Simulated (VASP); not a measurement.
# MgCd3O2 (P-3m1) in VASP: a series of runs

MgCd3O2 is run at these levels: PBE; tasks: relaxation of shape and atoms at fixed volume, single point.

Everything below comes from runs of VASP 6.6.1. Logs are shortened: lines on timing, memory, paths and dates and some standing lists are left out, and cuts for length are marked.

**1. The cell of the first run**

It takes space group P-3m1 (No. 164, trigonal). Conventional cell: a = 3.116 Å, b = 3.116 Å, c = 9.823 Å, α = 90.00°, β = 90.00°, γ = 120.00°. Mg (site symmetry -3m) has 6 O at 2.11 Å within 2.8 Å. Cd (site symmetry 3m) has 3 O at 2.34 Å and 3 Cd at 2.92 Å within 3.1 Å. Cd (site symmetry -3m) has 12 Cd at 2.92 to 3.12 Å within 3.8 Å. Within 2.8 Å of O (site symmetry 3m) lie 3 Mg at 2.11 Å and 3 Cd at 2.34 Å.

**2. Relaxation of shape and atoms at fixed volume, PBE (volume scaled by 0.91)**

Input file INCAR:

```
PREC = Accurate ; ENCUT = 600
EDIFF = 1E-7 ; ISMEAR = 0
SIGMA = 0.1 ; LREAL = F
LASPH = T ; NELM = 120
ALGO = Normal ; ISIF = 4
LWAVE = F ; LCHARG = F
GGA = PE ; IBRION = 2
NSW = 50 ; EDIFFG = -0.01
GGA_COMPAT = F ; NELMIN = 4
```

Input file KPOINTS:

```
regular mesh
0
Gamma
  12 12 4
```

Input file POSCAR:

```
MgCd3O2
1.0
    3.1163710838      0.0000000000      0.0000000000
   -1.5581855419      2.6988565262      0.0000000000
    0.0000000000      0.0000000000      9.8232966490
Mg Cd O
1 3 2
Direct
    0.0000000000      0.0000000000      0.0000000000
    0.6666666667      0.3333333333      0.2660633995
    0.3333333333      0.6666666667      0.7339366005
    0.0000000000      0.0000000000      0.5000000000
    0.3333333333      0.6666666667      0.1131307546
    0.6666666667      0.3333333333      0.8868692454
```

Potentials or basis: VASP PAW PBE potentials, release 64 (Mg, Cd, O).

The run is started by

```console
cat potpaw_PBE.64/Mg/POTCAR potpaw_PBE.64/Cd/POTCAR potpaw_PBE.64/O/POTCAR > POTCAR
mpirun -np 1 vasp_std > vasp.out
```

OUTCAR:

```text
PREC = Accurate
   ENCUT = 600
   EDIFF = 1E-7
   ISMEAR = 0
   LREAL = F
   LASPH = T
   NELM = 120
   ISIF = 4
   GGA = PE
   IBRION = 2
   NSW = 50
   EDIFFG = -0.01
   NELMIN = 4

 ion  position               nearest neighbor table
   1  0.000  0.000  0.000-   5 2.11   6 2.11   6 2.11   5 2.11   6 2.11   5 2.11   2 3.17   3 3.17
                             3 3.17   2 3.17   2 3.17   3 3.17
   2  0.667  0.333  0.266-   5 2.34   5 2.34   5 2.34   4 2.92   4 2.92   4 2.92   1 3.17   1 3.17
                             1 3.17
   3  0.333  0.667  0.734-   6 2.34   6 2.34   6 2.34   4 2.92   4 2.92   4 2.92   1 3.17   1 3.17
                             1 3.17
   4  0.000  0.000  0.500-   2 2.92   3 2.92   2 2.92   3 2.92   2 2.92   3 2.92
   5  0.333  0.667  0.113-   1 2.11   1 2.11   1 2.11   2 2.34   2 2.34   2 2.34
   6  0.667  0.333  0.887-   1 2.11   1 2.11   1 2.11   3 2.34   3 2.34   3 2.34

  LATTYP: Found a hexagonal cell.
 ALAT       =     3.1163710838
 C/A-ratio  =     3.1521588363

  Lattice vectors:

 A1 = (   3.1163710838,   0.0000000000,   0.0000000000)
 A2 = (  -1.5581855419,   2.6988565262,   0.0000000000)
 A3 = (   0.0000000000,   0.0000000000,   9.8232966490)

Analysis of symmetry for initial positions (statically):
=====================================================================
 Subroutine PRICEL returns:
 Original cell was already a primitive cell.

 Routine SETGRP: Setting up the symmetry group for a
 hexagonal supercell.

 Subroutine GETGRP returns: Found 12 space group operations
 (whereof 12 operations were pure point group operations)
 out of a pool of 24 trial point group operations.

The static configuration has the point symmetry D_3d.

Analysis of symmetry for dynamics (positions and initial velocities):
=====================================================================
 Subroutine PRICEL returns:
 Original cell was already a primitive cell.

 Routine SETGRP: Setting up the symmetry group for a
 hexagonal supercell.

 Subroutine GETGRP returns: Found 12 space group operations
 (whereof 12 operations were pure point group operations)
 out of a pool of 24 trial point group operations.

The dynamic configuration has the point symmetry D_3d.

 Subroutine INISYM returns: Found 12 space group operations
 (whereof 12 operations are pure point group operations),
 and found     1 'primitive' translations

----------------------------------------------------------------------------------------

                                     Primitive cell

  volume of cell :      82.6202

  direct lattice vectors                    reciprocal lattice vectors
     3.116371084  0.000000000  0.000000000     0.320886048  0.185263646  0.000000000
    -1.558185542  2.698856526  0.000000000     0.000000000  0.370527292  0.000000000
     0.000000000  0.000000000  9.823296649     0.000000000  0.000000000  0.101798819

  length of vectors
     3.116371084  3.116371084  9.823296649     0.370527292  0.370527292  0.101798819

  position of ions in fractional coordinates (direct lattice)
     0.000000000  0.000000000  0.000000000
     0.666666667  0.333333333  0.266063399
     0.333333333  0.666666667  0.733936601
     0.000000000  0.000000000  0.500000000
     0.333333333  0.666666667  0.113130755
     0.666666667  0.333333333  0.886869245

  ion indices of the primitive-cell ions
   primitive index   ion index
                 1           1
                 2           2
                 3           3
                 4           4
                 5           5
                 6           6

----------------------------------------------------------------------------------------

 KPOINTS: regular mesh

Automatic generation of k-mesh.
 Grid dimensions read from file:
 generate k-points for:   12   12    4

 Generating k-lattice:

  Cartesian coordinates                     Fractional coordinates (reciprocal lattice)
     0.026740504  0.015438637  0.000000000     0.083333333  0.000000000  0.000000000
     0.000000000  0.030877274  0.000000000     0.000000000  0.083333333  0.000000000
     0.000000000  0.000000000  0.025449705     0.000000000  0.000000000  0.250000000

  Length of vectors
     0.030877274  0.030877274  0.025449705

  Shift w.r.t. Gamma in fractional coordinates (k-lattice)
     0.000000000  0.000000000  0.000000000

 Subroutine IBZKPT returns following result:
 ===========================================

 Found     69 irreducible k-points:

 Following reciprocal coordinates:
            Coordinates               Weight
  0.000000  0.000000  0.000000      1.000000
  0.083333  0.000000  0.000000      6.000000
  0.166667  0.000000  0.000000      6.000000
  0.250000  0.000000  0.000000      6.000000
  0.333333  0.000000  0.000000      6.000000
  0.416667  0.000000  0.000000      6.000000
[... 16 lines left out ...]
  0.166667  0.000000  0.250000      6.000000
  0.000000  0.166667  0.250000      6.000000
 [... further k-points ...]
   k-points           NKPTS =     69   k-points in BZ     NKDIM =     69   number of bands    NBANDS=     30
   number of dos      NEDOS =    301   number of ions     NIONS =      6
   total plane-waves  NPLWV =  62720
   dimension x,y,z NGX =    28 NGY =   28 NGZ =   80
   dimension x,y,z NGXF=    56 NGYF=   56 NGZF=  160
   ions per type =               1   3   2
   NGX,Y,Z   is equivalent  to a cutoff of  14.94, 14.94, 13.54 a.u.
   NGXF,Y,Z  is equivalent  to a cutoff of  29.87, 29.87, 27.08 a.u.
 SYSTEM =  unknown system
   PREC   = accura    normal or accurate (medium, high low for compatibility)
   ISTART =      0    job   : 0-new  1-cont  2-samecut
   ICHARG =      2    charge: 1-file 2-atom 10-const
   ISPIN  =      1    spin polarized calculation?
   LNONCOLLINEAR =      F non collinear calculations
   LSORBIT =      F    spin-orbit coupling
   LASPH  =      T    aspherical Exc in radial PAW
   ENCUT  =  600.0 eV  44.10 Ry    6.64 a.u.   6.22  6.22 19.62*2*pi/ulx,y,z
   NELM   =    120;   NELMIN=  4; NELMDL= -5     # of ELM steps
   EDIFF  = 0.1E-06   stopping-criterion for ELM
   LREAL  =      F    real-space projection
   EDIFFG = -.1E-01   stopping-criterion for IOM
   NSW    =     50    number of steps for IOM
   IBRION =      2    ionic relax: 0-MD 1-quasi-New 2-CG
   NFREE  =      1    steps in history (QN), initial steepest desc. (CG)
   ISIF   =      4    stress and relaxation
   ISYM   =      2    0-nonsym 1-usesym 2-fastsym
   POTIM  = 0.5000    time-step for ionic-motion
   TEBEG  =    0.0;   TEEND  =   0.0 temperature during run
   PSTRESS=    0.0 pullay stress
   NELECT =      50.0000    total number of electrons
   NUPDOWN=      -1.0000    fix difference up-down
   EMIN   =  10.00;   EMAX   =-10.00  energy-range for DOS
   EFERMI =   0.00;   METHOD = LEGACY
   ISMEAR =     0;   SIGMA  =   0.10  broadening in eV -4-tet -1-fermi 0-gaus
   EFERMI_NEDOS =   21; number of points for ismear=-14 and -15
   IALGO  =     38    algorithm
   IMIX   =      4    mixing-type and parameters
     AMIX     =   0.40;   BMIX     =  1.00
     AMIX_MAG =   1.60;   BMIX_MAG =  1.00
  volume/ion in A,a.u.               =      13.77        92.92
  Fermi-wavevector in a.u.,A,eV,Ry     =   1.384744  2.616786 26.089380  1.917515
  Thomas-Fermi vector in A             =   2.509219
   LORBIT       =      0    0 simple, 1 ext, 2 COOP (PROOUT), +10 PAW based schemes
   GGA     = PE    functional components
   LHFCALC =     F    Hartree Fock is set to
   AEXX    =    0.0000 exact exchange contribution
   IVDW    =     0    specifies the selected vdW correction
   LEPSILON=     F    determine dielectric tensor
   LRPA    =     F    only Hartree local field effects (RPA)
 conjugate gradient relaxation of ions
 non-spin polarized calculation
 Gauss-broadening in eV      SIGMA  =   0.10
  energy-cutoff  :      600.00
  volume of cell :       82.62
 maximum number of plane-waves:      2799
 NGX is ok and might be reduce to    28
   NGX = 13   NGY = 13   NGZ = 39

--------------------------------------- Ionic step        1  -------------------------------------------

 number of electron      49.9999999 magnetization

 Free energy of the ion-electron system (eV)
  ---------------------------------------------------
  ext. energy  EPLUGINS =         0.00000000
  ---------------------------------------------------
  free energy    TOTEN  =       -20.35851151 eV

  energy without entropy =      -20.35245480  energy(sigma->0) =      -20.35548316

------------------------ aborting loop because EDIFF is reached ----------------------------------------

  FORCE on cell =-STRESS in cart. coord.  units (eV):
  Direction    XX          YY          ZZ          XY          YZ          ZX
  --------------------------------------------------------------------------------------
  -------------------------------------------------------------------------------------
  Total        5.4527020      5.4527020      5.8848676      0.0000000     -0.0000000      0.0000000
  in kB      105.7392244    105.7392244    114.1198151      0.0000000     -0.0000000      0.0000000
  external PRESSURE =     108.5327546 kB  Pullay stress =       0.0000000 kB

 VOLUME and BASIS-vectors are now :
 -----------------------------------------------------------------------------
  energy-cutoff  :      600.00
  volume of cell :       82.62
      direct lattice vectors                 reciprocal lattice vectors
     3.116371084  0.000000000  0.000000000     0.320886048  0.185263646  0.000000000
    -1.558185542  2.698856526  0.000000000     0.000000000  0.370527292  0.000000000
     0.000000000  0.000000000  9.823296649     0.000000000  0.000000000  0.101798819
[... 121 lines left out ...]
 POSITION                                       TOTAL-FORCE (eV/Angst)
 -----------------------------------------------------------------------------------
      0.00000      0.00000     -0.00000         0.000000      0.000000      0.000000
      1.55587      0.89828      2.63128        -0.000000     -0.000000      0.003129
     -0.00000      1.79656      7.22133         0.000000      0.000000     -0.003129
      0.00000     -0.00000      4.92631         0.000000     -0.000000      0.000000
     -0.00000      1.79656      1.10702        -0.000000     -0.000000      0.011065
      1.55587      0.89828      8.74559         0.000000      0.000000     -0.011065
 -----------------------------------------------------------------------------------
    total drift:                               -0.000000      0.000000      0.000000

  FREE ENERGIE OF THE ION-ELECTRON SYSTEM (eV)
  ---------------------------------------------------
  free  energy   TOTEN  =       -20.3625128414 eV

  energy  without entropy=      -20.3560456405  energy(sigma->0) =      -20.35927924

--------------------------------------- Ionic step        5  -------------------------------------------

 number of electron      50.0000001 magnetization

 Free energy of the ion-electron system (eV)
  ---------------------------------------------------
  ext. energy  EPLUGINS =         0.00000000
  ---------------------------------------------------
  free energy    TOTEN  =       -20.36253639 eV

  energy without entropy =      -20.35599710  energy(sigma->0) =      -20.35926675

 E-fermi :   4.2183     XC(G=0): -11.5835

 val. band max:        4.2057259707   @ k =   0.3333   0.2500   0.2500
 cond. band min:       4.2711056995   @ k =  -0.0833   0.5000   0.2500
 fundamental gap:      0.0653797287
 Fermi energy:         4.2183296558

 k-point     1 :       0.0000    0.0000    0.0000
  band No.  band energies     occupation
      1     -14.8948      2.00000
      2     -14.1184      2.00000
      3      -5.7836      2.00000
      4      -5.2604      2.00000
      5      -5.2604      2.00000
      6      -5.2509      2.00000
[... 781 lines left out ...]
     29      11.9834      0.00000
     30      13.2932      0.00000

 [... further k-points ...]

------------------------ aborting loop because EDIFF is reached ----------------------------------------

  FORCE on cell =-STRESS in cart. coord.  units (eV):
  Direction    XX          YY          ZZ          XY          YZ          ZX
  --------------------------------------------------------------------------------------
  -------------------------------------------------------------------------------------
  Total        5.4383436      5.4383436      5.4291804      0.0000000      0.0000000      0.0000000
  in kB      105.4607858    105.4607858    105.2830916      0.0000000      0.0000000      0.0000000
  external PRESSURE =     105.4015544 kB  Pullay stress =       0.0000000 kB

 VOLUME and BASIS-vectors are now :
 -----------------------------------------------------------------------------
  energy-cutoff  :      600.00
  volume of cell :       82.62
      direct lattice vectors                 reciprocal lattice vectors
     3.110726621  0.000000000  0.000000000     0.321468300  0.185599810  0.000000000
    -1.555363311  2.693968278  0.000000000     0.000000000  0.371199620  0.000000000
     0.000000000 -0.000000000  9.858978045     0.000000000 -0.000000000  0.101430391

 POSITION                                       TOTAL-FORCE (eV/Angst)
 -----------------------------------------------------------------------------------
      0.00000      0.00000      0.00000        -0.000000     -0.000000      0.000000
      1.55536      0.89799      2.63337        -0.000000     -0.000000      0.001174
     -0.00000      1.79598      7.22561         0.000000      0.000000     -0.001174
      0.00000     -0.00000      4.92949        -0.000000     -0.000000      0.000000
     -0.00000      1.79598      1.10859        -0.000000     -0.000000      0.000514
      1.55536      0.89799      8.75039         0.000000      0.000000     -0.000514
 -----------------------------------------------------------------------------------
    total drift:                               -0.000000     -0.000000      0.000000

  FREE ENERGIE OF THE ION-ELECTRON SYSTEM (eV)
  ---------------------------------------------------
  free  energy   TOTEN  =       -20.3625363866 eV

  energy  without entropy=      -20.3559971043  energy(sigma->0) =      -20.35926675

 reached required accuracy - stopping structural energy minimisation
```

Wall time 11 min (1 thread of Intel Xeon 6975P-C, shared host); peak memory 0.38 GiB.

What came out:

* Free energy: -20.3625 eV
* Energy gained by relaxing: 0.7 meV/atom
* Ionic steps: 5
* Pressure after relaxing: 10.5 GPa
* Band gap on the k mesh: zero (band 25 reaches 4.21 eV, above the bottom of band 26 at 3.83 eV)

Step by step:
```
step  energy change (eV)  largest force (eV/Å)  pressure (GPa)  volume (Å³)
   1              0.0000                0.1992           10.85        82.62
   2             -0.0039                0.0272           10.56        82.62
   3             -0.0039                0.0228           10.57        82.62
   4             -0.0040                0.0111           10.55        82.62
   5             -0.0040                0.0012           10.54        82.62
```

Final structure:
```
Mg Cd O
1.0
     3.11073    0.00000    0.00000
    -1.55536    2.69397    0.00000
     0.00000    0.00000    9.85898
Mg Cd O
1 3 2
Cartesian
  0.0000 0.0000 0.0000
  1.5554 0.8980 2.6334
  0.0000 1.7960 7.2256
  0.0000 0.0000 4.9295
  0.0000 1.7960 1.1086
  1.5554 0.8980 8.7504
```

Caveat: the cell differs from its parent crystal (volume scaled by 0.91).

[end of part 1 of 2]

The «fundamental gap» in VASP's log is the distance between the sampled levels on either side of the Fermi energy, which even a metal has on a finite mesh.
